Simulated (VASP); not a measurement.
# MgZn3O4 (Cmc2_1) in VASP: a series of runs, part 2 of 2

VASP 6.6.1.

### 5 Single point, PBEsol

This run uses another cell than the first one, of 11.80 Å³/atom, 0.994 times its volume.

INCAR reads:

```
ALGO = Normal ; EDIFF = 1E-7
ENCUT = 520 ; GGA = PS
ISIF = 2 ; ISMEAR = 0
LASPH = True ; LCHARG = False
LREAL = Auto ; LWAVE = False
NBANDS = 76 ; NELM = 60
PREC = Accurate ; SIGMA = 0.02
```

KPOINTS reads:

```
k-points
0
Gamma
  4 4 4
```

POSCAR reads:

```
MgZn3O4
1.0
    0.0000000000      0.0000000000     -5.1960053253
    3.2393381412      5.6106982435      0.0000000000
    3.2386556006     -5.6103041785      0.0000000000
Mg Zn O
2 6 8
Direct
    0.4988103654      0.1652917461      0.3305834922
   -0.0011896346      0.3347082539      0.6694165078
    0.5010779764      0.1675837321      0.8330332498
    0.5030152157      0.6656379011      0.3312758022
    0.5010779764      0.6654495177      0.8330332498
    0.0010779764      0.3324162679      0.1669667502
    0.0030152157      0.8343620989      0.6687241978
    0.0010779764      0.8345504823      0.1669667502
    0.6186272819      0.3318556364      0.6637112729
    0.6201908373      0.3325842218      0.1658596097
    0.6209695095      0.8330922626      0.6661845252
    0.6201908373      0.8332753880      0.1658596097
    0.1186272819      0.1681443636      0.3362887271
    0.1201908373      0.1674157782      0.8341403903
    0.1209695095      0.6669077374      0.3338154748
    0.1201908373      0.6667246120      0.8341403903
```

Started as:

```sh
cat potpaw_PBE.64/Mg/POTCAR potpaw_PBE.64/Zn/POTCAR potpaw_PBE.64/O/POTCAR > POTCAR
mpirun -np 1 vasp_std > vasp.out
```

Wall time 7.7 min (1 thread of Intel Xeon Platinum 8488C (Sapphire Rapids), shared host); peak memory 0.39 GiB.

Results (log left out):

| Quantity | Value |
| --- | --- |
| Free energy | -82.8716 eV |
| Pressure | 0.7 GPa |
| Largest force | 0.078 eV/Å |
| Band gap on the k mesh | 1.26 eV, direct |

Forces on the atoms (eV/Å):
```
Mg   0.003 -0.002  0.002
Mg  -0.003  0.002  0.002
Zn  -0.004  0.000  0.001
Zn   0.005 -0.003  0.003
Zn  -0.002  0.003  0.001
Zn   0.004  0.000  0.001
Zn  -0.005  0.003  0.003
Zn   0.002 -0.003  0.001
O   -0.056  0.032 -0.045
O   -0.002 -0.066  0.019
O    0.000  0.000 -0.001
O    0.056  0.035  0.019
O    0.056 -0.032 -0.045
O    0.002  0.066  0.019
O    0.000  0.000 -0.001
O   -0.056 -0.035  0.019
```

Levels at points of the mesh, in eV from the valence-band top:
```
           k point  band 60  band 61  band 62  band 63  band 64  band 65
(0.00, 0.00, 0.00)    -0.11    -0.04     0.00     1.26     5.57     5.99
(0.50, 0.00, 0.00)    -0.38    -0.37    -0.37     3.84     3.84     5.82
(0.00, 0.50, 0.00)    -0.60    -0.33    -0.20     3.47     3.84     6.19
(0.50, 0.50, 0.00)    -0.94    -0.70    -0.70     4.95     4.95     5.28
(0.00, 0.00, 0.50)    -0.52    -0.43    -0.30     3.62     3.66     6.10
(0.50, 0.00, 0.50)    -0.99    -0.69    -0.69     5.00     5.00     5.20
```

Caveat: the PAW data sets were made with another functional, which shifts forces and pressure a little.

### 6 Single point, PBEsol

INCAR reads:

```
  ALGO = Normal
  EDIFF = 1E-6
  ENCUT = 600
  GGA = PS
  GGA_COMPAT = False
  ISIF = 2
  ISMEAR = 0
  LASPH = True
  LCHARG = False
  LREAL = Auto
  LWAVE = False
  NBANDS = 84
  NELM = 120
  PREC = Accurate
  SIGMA = 0.1
```

KPOINTS reads:

```
k-points
0
Gamma
  4 3 3
```

POSCAR reads:

```
MgZn3O4
1.0
    0.0000000000      0.0000000000     -5.2022116200
    3.2471250000      5.6241854800      0.0000000000
    3.2471250000     -5.6241854800      0.0000000000
Mg Zn O
2 6 8
Direct
    0.5000000000      0.1666666700      0.3333333300
    0.0000000000      0.3333333300      0.6666666700
    0.5000000000      0.1666666700      0.8333333300
    0.5000000000      0.6666666700      0.3333333300
    0.5000000000      0.6666666700      0.8333333300
    0.0000000000      0.3333333300      0.1666666700
    0.0000000000      0.8333333300      0.6666666700
    0.0000000000      0.8333333300      0.1666666700
    0.6209900000      0.3333333300      0.6666666700
    0.6209900000      0.3333333300      0.1666666700
    0.6209900000      0.8333333300      0.6666666700
    0.6209900000      0.8333333300      0.1666666700
    0.1209900000      0.1666666700      0.3333333300
    0.1209900000      0.1666666700      0.8333333300
    0.1209900000      0.6666666700      0.3333333300
    0.1209900000      0.6666666700      0.8333333300
```

Potentials or basis: VASP PAW PBE potentials, release 64 (Mg_sv, Zn, O).

Started as:

```sh
cat potpaw_PBE.64/Mg_sv/POTCAR potpaw_PBE.64/Zn/POTCAR potpaw_PBE.64/O/POTCAR > POTCAR
mpirun -np 1 vasp_std > vasp.out
```

Wall time 4.4 min (1 thread of Intel Xeon 6975P-C (Granite Rapids), shared host); peak memory 0.42 GiB.

Results (log left out):

```yaml
Free_energy: -82.8343 eV
Pressure: -0.3 GPa
Largest_force: 0.185 eV/Å
Band_gap_on_the_k_mesh: 1.25 eV, direct
```

Forces on the atoms (eV/Å):
```
Mg  -0.080  0.046 -0.067
Mg   0.080 -0.046 -0.067
Zn   0.101  0.028 -0.063
Zn  -0.104  0.060 -0.141
Zn   0.027 -0.101 -0.063
Zn  -0.101 -0.028 -0.063
Zn   0.104 -0.060 -0.141
Zn  -0.027  0.101 -0.063
O   -0.095  0.055  0.079
O    0.022 -0.049  0.098
O   -0.017  0.010  0.058
O    0.054  0.005  0.098
O    0.095 -0.055  0.079
O   -0.022  0.049  0.098
O    0.017 -0.010  0.058
O   -0.054 -0.005  0.098
```

Stress tensor (GPa, compression positive):
```
-0.70  0.02  0.00
 0.02 -0.68  0.00
 0.00  0.00  0.52
```

Levels at points of the mesh, in eV from the valence-band top:
```
           k point  band 66  band 67  band 68  band 69  band 70  band 71  band 72  band 73  band 74  band 75
(0.00, 0.00, 0.00)    -0.69    -0.63    -0.09    -0.04     0.00     1.25     5.55     5.98     6.34     6.49
(0.50, 0.00, 0.00)    -1.09    -0.39    -0.39    -0.38    -0.38     3.82     3.82     5.78     5.78     5.87
```

Caveat: the cutoff is under 1.25 times the usual one of these potentials, so pressure, stress and relaxed cells hold a basis-set (Pulay) error; the PAW data sets were made with another functional, which shifts forces and pressure a little. As with any semilocal functional, this PBEsol gap is likely too small.

### 7 The runs side by side

| potentials or basis | cell | k mesh | cutoff (eV) | smearing | second run | gap on the mesh (eV) | pressure (GPa) | largest force (eV/Å) |
| --- | --- | --- | --- | --- | --- | --- | --- | --- |
| VASP PAW PBE potentials, release 64 (Mg, Zn, O) | a = 5.202, b = 6.494, c = 6.494 Å, angles 120.0, 90.0, 90.0°, 16 atoms | 4 × 3 × 3 | 520 | gaussian 0.1 eV | - | 1.25 | -0.2 | 0.18 |
| VASP PAW PBE potentials, release 64 (Mg, Zn, O) | a = 5.196, b = 6.479, c = 6.478 Å, angles 120.0, 90.0, 90.0°, 16 atoms | 6 × 6 × 6 | 520 | gaussian 0.02 eV | - | 1.26 | 0.6 | 0.08 |
| VASP PAW PBE potentials, release 64 (Mg, Zn, O) | a = 5.196, b = 6.479, c = 6.478 Å, angles 120.0, 90.0, 90.0°, 16 atoms | 4 × 4 × 4 | 520 | gaussian 0.02 eV | - | 1.26 | 0.7 | 0.08 |
| VASP PAW PBE potentials, release 64 (Mg_sv, Zn, O) | a = 5.202, b = 6.494, c = 6.494 Å, angles 120.0, 90.0, 90.0°, 16 atoms | 4 × 3 × 3 | 600 | gaussian 0.1 eV | valence_matched | 1.25 | -0.3 | 0.19 |

Alike in all rows: task single point; level PBEsol; no spin polarisation.

Caveats: the PAW data sets were made with another functional, which shifts forces and pressure a little; the cutoff is under 1.25 times the usual one of these potentials, so pressure, stress and relaxed cells hold a basis-set (Pulay) error (some runs).

Absolute energies hang on the potentials; compare differences alone.

A closer look at the VASP input:

A setting needs another look in one of the VASP runs behind these results (MgZn3O4, PBEsol, 4×3×3 mesh, Mg_sv). ENCUT = 600 eV leaves little margin over the default cutoff (ENMAX) of the Mg_sv potential. An incomplete basis shows most in the stress, where it acts as a false pressure (Pulay stress), and so also in a relaxed cell. The usual choice for stresses is about 1.3 times the largest ENMAX.

The run was repeated with this line in the INCAR, all else as before:

```
ENCUT = 650
```

|  | first run | second run |
| --- | --- | --- |
| pressure (GPa) | -0.28 | -0.41 |
| gap on the k mesh (eV) | 1.25 | 1.25 |
| largest force on an atom (eV/Å) | 0.185 | 0.183 |

Here the changes are small in absolute terms, which could only be known by checking.

Both runs used VASP 6.6.1, the later one in a build with local bug fixes that don't change this comparison. The second took 8.3 min on one core of an Intel Xeon Platinum 8375C, on a shared host.
